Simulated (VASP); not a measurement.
# SrTiO3 (Pm-3m) in VASP: G0W0 quasiparticle levels with PBE

Aim: the G0W0 quasiparticle levels of SrTiO3 with PBE.

Program: VASP 6.6.1. These are calculated values, not measurements. Logs are shortened: lines on timing, memory, paths and dates and some standing lists are left out, and cuts for length are marked.

### Step 1. The cell of the first run

Symmetry: Pm-3m, No. 221, cubic system. The conventional cell has a = 3.913 Å, b = 3.913 Å, c = 3.913 Å, α = 90.00°, β = 90.00°, γ = 90.00°. Sr (site symmetry m-3m) has 12 O at 2.77 Å and 8 Ti at 3.39 Å within 3.6 Å. Within 2.6 Å of Ti (site symmetry m-3m) lie 6 O at 1.96 Å. O (site symmetry 4/mmm) has 2 Ti at 1.96 Å within 2.6 Å.

### Step 2. G0W0 quasiparticle levels, PBE

Contents of POSCAR:

```
SrTiO3
1.0
    3.9127013100      0.0000000000      0.0000000000
    0.0000000000      3.9127013100      0.0000000000
    0.0000000000      0.0000000000      3.9127013100
Sr Ti O
1 1 3
Direct
    0.0000000000      0.0000000000      0.0000000000
    0.5000000000      0.5000000000      0.5000000000
    0.5000000000      0.0000000000      0.5000000000
    0.5000000000      0.5000000000      0.0000000000
    0.0000000000      0.5000000000      0.5000000000
```

Contents of INCAR.step1:

```
PREC = Accurate
ENCUT = 500
EDIFF = 1E-8
ISMEAR = 0
SIGMA = 0.01
LREAL = F
LASPH = T
NELM = 80
ALGO = Normal
LWAVE = T
LCHARG = F
GGA = PE
```

Contents of INCAR.step2:

```
PREC = Accurate
ENCUT = 500
EDIFF = 1E-8
ISMEAR = 0
SIGMA = 0.01
LREAL = F
LASPH = T
NELM = 1
ALGO = Exact
LWAVE = T
LCHARG = F
GGA = PE
NBANDS = 269
LOPTICS = T
ISTART = 1
```

Contents of INCAR.step3:

```
PREC = Accurate
ENCUT = 500
EDIFF = 1E-8
ISMEAR = 0
SIGMA = 0.01
LREAL = F
LASPH = T
ALGO = EVGW0
LWAVE = F
LCHARG = F
GGA = PE
NELMGW = 1
NBANDS = 269
ENCUTGW = 150.0
NOMEGA = 48
PRECFOCK = Fast
ISTART = 1
NBANDSGW = 28
```

Contents of KPOINTS:

```
Automatic mesh
0
Gamma
  6 6 6
```

Potentials or basis: VASP PAW PBE potentials, release 64 (Sr_sv_GW, Ti_sv_GW, O_GW).

The run is started by

```bash
$ cat potpaw_PBE.64/Sr_sv_GW/POTCAR potpaw_PBE.64/Ti_sv_GW/POTCAR potpaw_PBE.64/O_GW/POTCAR > POTCAR
$ cp INCAR.step1 INCAR
$ mpirun -np 1 vasp_std > vasp.out
$ cp INCAR.step2 INCAR
$ mpirun -np 1 vasp_std > vasp.out
$ cp INCAR.step3 INCAR
$ mpirun -np 1 vasp_std > vasp.out
```

OUTCAR:

```text
PREC = Accurate
   ENCUT = 500
   EDIFF = 1E-8
   ISMEAR = 0
   LREAL = F
   LASPH = T
   GGA = PE
   NELMGW = 1
   ENCUTGW = 150.0
   PRECFOCK = Fast
   ISTART = 1

 ion  position               nearest neighbor table
   1  0.000  0.000  0.000-
   2  0.500  0.500  0.500-   3 1.96   4 1.96   5 1.96   4 1.96   3 1.96   5 1.96
   3  0.500  0.000  0.500-   2 1.96   2 1.96
   4  0.500  0.500  0.000-   2 1.96   2 1.96
   5  0.000  0.500  0.500-   2 1.96   2 1.96

  LATTYP: Found a simple cubic cell.
 ALAT       =     3.9127013100

  Lattice vectors:

 A1 = (   3.9127013100,   0.0000000000,   0.0000000000)
 A2 = (   0.0000000000,   3.9127013100,   0.0000000000)
 A3 = (   0.0000000000,   0.0000000000,   3.9127013100)

Analysis of symmetry for initial positions (statically):
=====================================================================
 Subroutine PRICEL returns:
 Original cell was already a primitive cell.

 Routine SETGRP: Setting up the symmetry group for a
 simple cubic supercell.

 Subroutine GETGRP returns: Found 48 space group operations
 (whereof 48 operations were pure point group operations)
 out of a pool of 48 trial point group operations.

The static configuration has the point symmetry O_h .

Analysis of symmetry for dynamics (positions and initial velocities):
=====================================================================
 Subroutine PRICEL returns:
 Original cell was already a primitive cell.

 Routine SETGRP: Setting up the symmetry group for a
 simple cubic supercell.

 Subroutine GETGRP returns: Found 48 space group operations
 (whereof 48 operations were pure point group operations)
 out of a pool of 48 trial point group operations.

The dynamic configuration has the point symmetry O_h .

 Subroutine INISYM returns: Found 48 space group operations
 (whereof 48 operations are pure point group operations),
 and found     1 'primitive' translations

----------------------------------------------------------------------------------------

                                     Primitive cell

  volume of cell :      59.9005

  direct lattice vectors                    reciprocal lattice vectors
     3.912701310  0.000000000  0.000000000     0.255577904  0.000000000  0.000000000
     0.000000000  3.912701310  0.000000000     0.000000000  0.255577904  0.000000000
     0.000000000  0.000000000  3.912701310     0.000000000  0.000000000  0.255577904

  length of vectors
     3.912701310  3.912701310  3.912701310     0.255577904  0.255577904  0.255577904

  position of ions in fractional coordinates (direct lattice)
     0.000000000  0.000000000  0.000000000
     0.500000000  0.500000000  0.500000000
     0.500000000  0.000000000  0.500000000
     0.500000000  0.500000000  0.000000000
     0.000000000  0.500000000  0.500000000

  ion indices of the primitive-cell ions
   primitive index   ion index
                 1           1
                 2           2
                 3           3
                 4           4
                 5           5

----------------------------------------------------------------------------------------

 KPOINTS: Automatic mesh

Automatic generation of k-mesh.
 Grid dimensions read from file:
 generate k-points for:    6    6    6

 Generating k-lattice:

  Cartesian coordinates                     Fractional coordinates (reciprocal lattice)
     0.042596317  0.000000000  0.000000000     0.166666667  0.000000000  0.000000000
     0.000000000  0.042596317  0.000000000     0.000000000  0.166666667  0.000000000
     0.000000000  0.000000000  0.042596317     0.000000000  0.000000000  0.166666667

  Length of vectors
     0.042596317  0.042596317  0.042596317

  Shift w.r.t. Gamma in fractional coordinates (k-lattice)
     0.000000000  0.000000000  0.000000000

 Subroutine IBZKPT returns following result:
 ===========================================

 Found     20 irreducible k-points:

 Following reciprocal coordinates:
            Coordinates               Weight
  0.000000  0.000000  0.000000      1.000000
  0.166667  0.000000  0.000000      6.000000
  0.333333  0.000000  0.000000      6.000000
  0.500000  0.000000  0.000000      3.000000
  0.166667  0.166667  0.000000     12.000000
  0.333333  0.166667  0.000000     24.000000
[... 12 lines left out ...]
  0.500000  0.500000  0.333333      6.000000
  0.500000  0.500000  0.500000      1.000000
   k-points           NKPTS =     20   k-points in BZ     NKDIM =    216   number of bands    NBANDS=    269
   number of dos      NEDOS =    301   number of ions     NIONS =      5
   total plane-waves  NPLWV =  27000
   dimension x,y,z NGX =    30 NGY =   30 NGZ =   30
   dimension x,y,z NGXF=    60 NGYF=   60 NGZF=   60
   ions per type =               1   1   3
   NGX,Y,Z   is equivalent  to a cutoff of  12.75, 12.75, 12.75 a.u.
   NGXF,Y,Z  is equivalent  to a cutoff of  25.49, 25.49, 25.49 a.u.
 SYSTEM =  unknown system
   PREC   = accura    normal or accurate (medium, high low for compatibility)
   ISTART =      1    job   : 0-new  1-cont  2-samecut
   ICHARG =      0    charge: 1-file 2-atom 10-const
   ISPIN  =      1    spin polarized calculation?
   LNONCOLLINEAR =      F non collinear calculations
   LSORBIT =      F    spin-orbit coupling
   LASPH  =      T    aspherical Exc in radial PAW
   ENCUT  =  500.0 eV  36.75 Ry    6.06 a.u.   7.13  7.13  7.13*2*pi/ulx,y,z
   NELM   =     60;   NELMIN=  2; NELMDL=  0     # of ELM steps
   EDIFF  = 0.1E-07   stopping-criterion for ELM
   LREAL  =      F    real-space projection
   EDIFFG = 0.1E-06   stopping-criterion for IOM
   NSW    =      0    number of steps for IOM
   IBRION =     -1    ionic relax: 0-MD 1-quasi-New 2-CG
   NFREE  =      0    steps in history (QN), initial steepest desc. (CG)
   ISIF   =      0    stress and relaxation
   ISYM   =      3    0-nonsym 1-usesym 2-fastsym
   POTIM  = 0.5000    time-step for ionic-motion
   TEBEG  =    0.0;   TEEND  =   0.0 temperature during run
   PSTRESS=    0.0 pullay stress
   NELECT =      40.0000    total number of electrons
   NUPDOWN=      -1.0000    fix difference up-down
   EMIN   =  10.00;   EMAX   =-10.00  energy-range for DOS
   EFERMI =   0.00;   METHOD = LEGACY
   ISMEAR =     0;   SIGMA  =   0.01  broadening in eV -4-tet -1-fermi 0-gaus
   EFERMI_NEDOS =   21; number of points for ismear=-14 and -15
   IALGO  =     38    algorithm
   IMIX   =      4    mixing-type and parameters
     AMIX     =   0.40;   BMIX     =  1.00
     AMIX_MAG =   1.60;   BMIX_MAG =  1.00
  volume/ion in A,a.u.               =      11.98        80.85
  Fermi-wavevector in a.u.,A,eV,Ry     =   1.430929  2.704064 27.858721  2.047558
  Thomas-Fermi vector in A             =   2.550721
   LORBIT       =      0    0 simple, 1 ext, 2 COOP (PROOUT), +10 PAW based schemes
   GGA     = PE    functional components
   LHFCALC =     T    Hartree Fock is set to
   PRECFOCK=fast      Normal, Fast or Accurate (Low or Medium for compatibility)
   ENCUT4O =  -1.0   cutoff for four orbital integrals eV
   NKREDX  =     1    reduce k-point grid by
   NKREDY  =     1    reduce k-point grid by
   NKREDZ  =     1    reduce k-point grid by
   AEXX    =    1.0000 exact exchange contribution
   HFSCREEN=    0.0000 screening length (either q_TF or 0.3 A-1)
   HFSCREENC=   0.0000 screening length for correlation (either q_TF or 0.3 A-1)
   ENCUTFOCK=  -1.0 apply spherical cutoff to Coloumb kernel
   IVDW    =     0    specifies the selected vdW correction
   LEPSILON=     F    determine dielectric tensor
   LRPA    =     F    only Hartree local field effects (RPA)
   LRPAFORCE           =     F    calculate RPA forces
   ENCUTGW             = 150.0    cutoff for response function in eV
   ENCUTGWSOFT         = 120.0    soft cutoff for Coulomb kernel in GW response function in eV
   ENCUTLF             =  -1.0    cutoff for local field effects
   NELMGW              =     1    number of iterations in solving QP/BSE equation
   NELMHF              =     1    number of iterations in the inner HF iteration
   NKREDLFX            =     1    NKREDLFY  =   1   NKREDLFZ  =   1
 non-spin polarized calculation
 Gauss-broadening in eV      SIGMA  =   0.01
  energy-cutoff  :      500.00
  volume of cell :       59.90
 maximum number of plane-waves:      1568
 NGX is ok and might be reduce to    30
  NGX = 16; NGY = 16; NGZ = 16
   NGX = 15   NGY = 15   NGZ = 15
 maximum number of plane-waves:       280

 QP shifts <psi_nk| G(iteration)W_0 |psi_nk>: iteration 1
 for sc-GW calculations column KS-energies equals QP-energies in previous step
 and V_xc(KS)=  KS-energies - (<T + V_ion + V_H > + <T+V_H+V_ion>^1  + <V_x>^1)

 k-point   1 :       0.0000    0.0000    0.0000
  band No.  KS-energies  QP-energies   sigma(KS)   V_xc(KS)     V^pw_x(r,r')   Z            occupation Imag(sigma)

      1     -51.4622     -52.5391     -26.7938     -24.9643     -41.7011       0.5886       2.0000       1.8221
      2     -27.7734     -29.3330     -19.8224     -17.4479     -28.9722       0.6568       2.0000       1.3101
      3     -27.7179     -28.6902     -25.5851     -24.1122     -34.6329       0.6602       2.0000       1.0839
      4     -27.7179     -28.6902     -25.5851     -24.1122     -34.6329       0.6602       2.0000       1.0839
      5     -27.7179     -28.6902     -25.5851     -24.1122     -34.6329       0.6602       2.0000       1.0839
      6     -12.4386     -13.7850     -21.0961     -19.0586     -30.6787       0.6608       2.0000       1.5701
[... 20 lines left out ...]
     27      10.3966      11.1292      -9.6802     -10.5700      -5.3640       0.8234       0.0000      -0.2378
     28      11.1315      11.7145     -10.5961     -11.3097      -6.2528       0.8171       0.0000      -0.2395

 k-point   2 :       0.1667    0.0000    0.0000
  band No.  KS-energies  QP-energies   sigma(KS)   V_xc(KS)     V^pw_x(r,r')   Z            occupation Imag(sigma)

      1     -51.4619     -52.5384     -26.7917     -24.9647     -41.7014       0.5893       2.0000       1.8223
      2     -27.8094     -29.1549     -21.8351     -19.7806     -30.9791       0.6549       2.0000       1.2416
      3     -27.7171     -28.6895     -25.5850     -24.1135     -34.6318       0.6608       2.0000       1.0831
      4     -27.7171     -28.6895     -25.5850     -24.1135     -34.6318       0.6608       2.0000       1.0831
      5     -27.6932     -28.8718     -23.5435     -21.7622     -32.6219       0.6617       2.0000       1.1569
      6     -12.4549     -13.8371     -20.9665     -18.8844     -30.3309       0.6638       2.0000       1.5308
[... 20 lines left out ...]
     27      10.8616      11.6671     -10.3072     -11.2937      -6.0324       0.8165       0.0000      -0.2450
     28      11.7795      12.4316     -11.1488     -11.9553      -6.7725       0.8086       0.0000      -0.2571

 k-point   3 :       0.3333    0.0000    0.0000
  band No.  KS-energies  QP-energies   sigma(KS)   V_xc(KS)     V^pw_x(r,r')   Z            occupation Imag(sigma)

      1     -51.4613     -52.5368     -26.7873     -24.9657     -41.7021       0.5905       2.0000       1.8228
      2     -27.8593     -29.0864     -22.7690     -20.8801     -31.9448       0.6496       2.0000       1.2181
      3     -27.7158     -28.6875     -25.5848     -24.1159     -34.6298       0.6615       2.0000       1.0816
      4     -27.7158     -28.6875     -25.5848     -24.1159     -34.6298       0.6615       2.0000       1.0816
      5     -27.6664     -28.9428     -22.5533     -20.6294     -31.6496       0.6634       2.0000       1.1892
      6     -12.5715     -14.0249     -20.6378     -18.4744     -29.5960       0.6718       2.0000       1.4645
[... 20 lines left out ...]
     27      11.8261      12.7350     -10.7585     -11.8806      -6.2819       0.8100       0.0000      -0.2717
     28      13.0965      14.2622     -10.8323     -12.2700      -6.0466       0.8109       0.0000      -0.2985

 k-point   4 :       0.5000    0.0000    0.0000
  band No.  KS-energies  QP-energies   sigma(KS)   V_xc(KS)     V^pw_x(r,r')   Z            occupation Imag(sigma)

      1     -51.4609     -52.5390     -26.7850     -24.9661     -41.7023       0.5927       2.0000       1.8230
      2     -27.8807     -29.0748     -22.9961     -21.1539     -32.1912       0.6482       2.0000       1.2151
      3     -27.7150     -28.6871     -25.5846     -24.1170     -34.6286       0.6624       2.0000       1.0809
      4     -27.7150     -28.6871     -25.5846     -24.1170     -34.6286       0.6624       2.0000       1.0809
      5     -27.6560     -28.9555     -22.2982     -20.3391     -31.3996       0.6633       2.0000       1.1967
      6     -12.6497     -14.1313     -20.4860     -18.2917     -29.2949       0.6752       2.0000       1.4425
[... 468 lines left out ...]
     27      12.8025      14.1056     -14.5532     -16.2451      -9.3858       0.7702       0.0000      -0.3749
     28      13.0538      14.6068     -19.6029     -21.7945     -13.0354       0.7086       0.0000      -0.5833

 k-point  19 :       0.5000    0.5000    0.3333
  band No.  KS-energies  QP-energies   sigma(KS)   V_xc(KS)     V^pw_x(r,r')   Z            occupation Imag(sigma)

      1     -51.4586     -52.5430     -26.7692     -24.9690     -41.7041       0.6024       2.0000       1.8240
      2     -27.7822     -28.7061     -25.4492     -24.0282     -34.5988       0.6502       2.0000       1.1058
      3     -27.7822     -28.7061     -25.4492     -24.0282     -34.5988       0.6502       2.0000       1.1058
      4     -27.7641     -28.6993     -25.4822     -24.0523     -34.6040       0.6540       2.0000       1.0979
      5     -27.7184     -29.2771     -19.8682     -17.5014     -28.9977       0.6585       2.0000       1.2963
      6     -11.2960     -12.7071     -22.1347     -20.0414     -31.3141       0.6742       2.0000       1.3962
[... 20 lines left out ...]
     27      12.7811      14.3306     -19.4509     -21.6257     -13.0418       0.7125       0.0000      -0.5423
     28      13.3044      14.9237     -21.3575     -23.7093     -14.2581       0.6885       0.0000      -0.6858

 k-point  20 :       0.5000    0.5000    0.5000
  band No.  KS-energies  QP-energies   sigma(KS)   V_xc(KS)     V^pw_x(r,r')   Z            occupation Imag(sigma)

      1     -51.4584     -52.5415     -26.7668     -24.9697     -41.7044       0.6026       2.0000       1.8243
      2     -27.7817     -28.7045     -25.4492     -24.0301     -34.5981       0.6503       2.0000       1.1048
      3     -27.7817     -28.7045     -25.4492     -24.0301     -34.5981       0.6503       2.0000       1.1048
      4     -27.7817     -28.7045     -25.4492     -24.0301     -34.5981       0.6503       2.0000       1.1048
      5     -27.7140     -29.2729     -19.8720     -17.5060     -29.0001       0.6589       2.0000       1.2968
      6     -11.1129     -12.5422     -22.3056     -20.1954     -31.3903       0.6774       2.0000       1.3584
[... 20 lines left out ...]
     27      13.3040      14.9255     -21.3577     -23.7102     -14.2589       0.6893       0.0000      -0.6859
     28      13.3040      14.9255     -21.3577     -23.7102     -14.2589       0.6893       0.0000      -0.6859
```

It took 2.3 h on 1 thread of Intel Xeon Platinum 8488C (Sapphire Rapids), shared host; peak memory 2.4 GiB.

Results:

```
Quasiparticle gap                                   : 3.61 eV
Least direct quasiparticle gap                      : 3.95 eV
Band gap of the starting levels on the mesh         : 1.87 eV
Least direct gap of the starting levels on the mesh : 2.22 eV
```

Caveat: screening cutoff and mesh are small and nothing is extrapolated, so the quasiparticle values aren't converged.

A second look at the settings:

The output of the VASP run above holds a warning:

```
Automatic setting of frequency mesh for GW failed. Frequency mesh
properly not suitable for determining QP energies. Consider
increasing number of kpoints.
```

The frequency grid, with NOMEGA = 48 and OMEGAMAX left to VASP, is too coarse for a Kohn–Sham gap of 1.87 eV. The warning speaks of k-points, but it appears when OMEGAMAX/NOMEGA is more than about half the Kohn–Sham gap, and a denser frequency grid ends it on the same k mesh.

So the calculation was run again with these lines in the INCAR, and nothing else changed:

```
NOMEGA = 96
OMEGAMAX = 30
```

The warning no longer appears. A third run, with NOMEGA = 192, tests whether that is enough.

|  | first run | second run | third run |
| --- | --- | --- | --- |
| quasiparticle gap (eV) | 3.61 | 3.40 | 3.35 |
| least direct quasiparticle gap (eV) | 3.95 | 3.75 | 3.70 |

The coarse grid made the gap 0.21 eV wider than the second run's. Refining further moves it by only 0.05 eV, so about 3.35 eV is the value to keep from these settings. The k mesh, the bands and the response cutoff are unchanged, so this says nothing about their convergence.

All runs used VASP 6.6.1, the later ones in a build with local bug fixes that don't change this comparison. The second took 131 min on one core of an Intel Xeon 6975P-C, on a shared host.
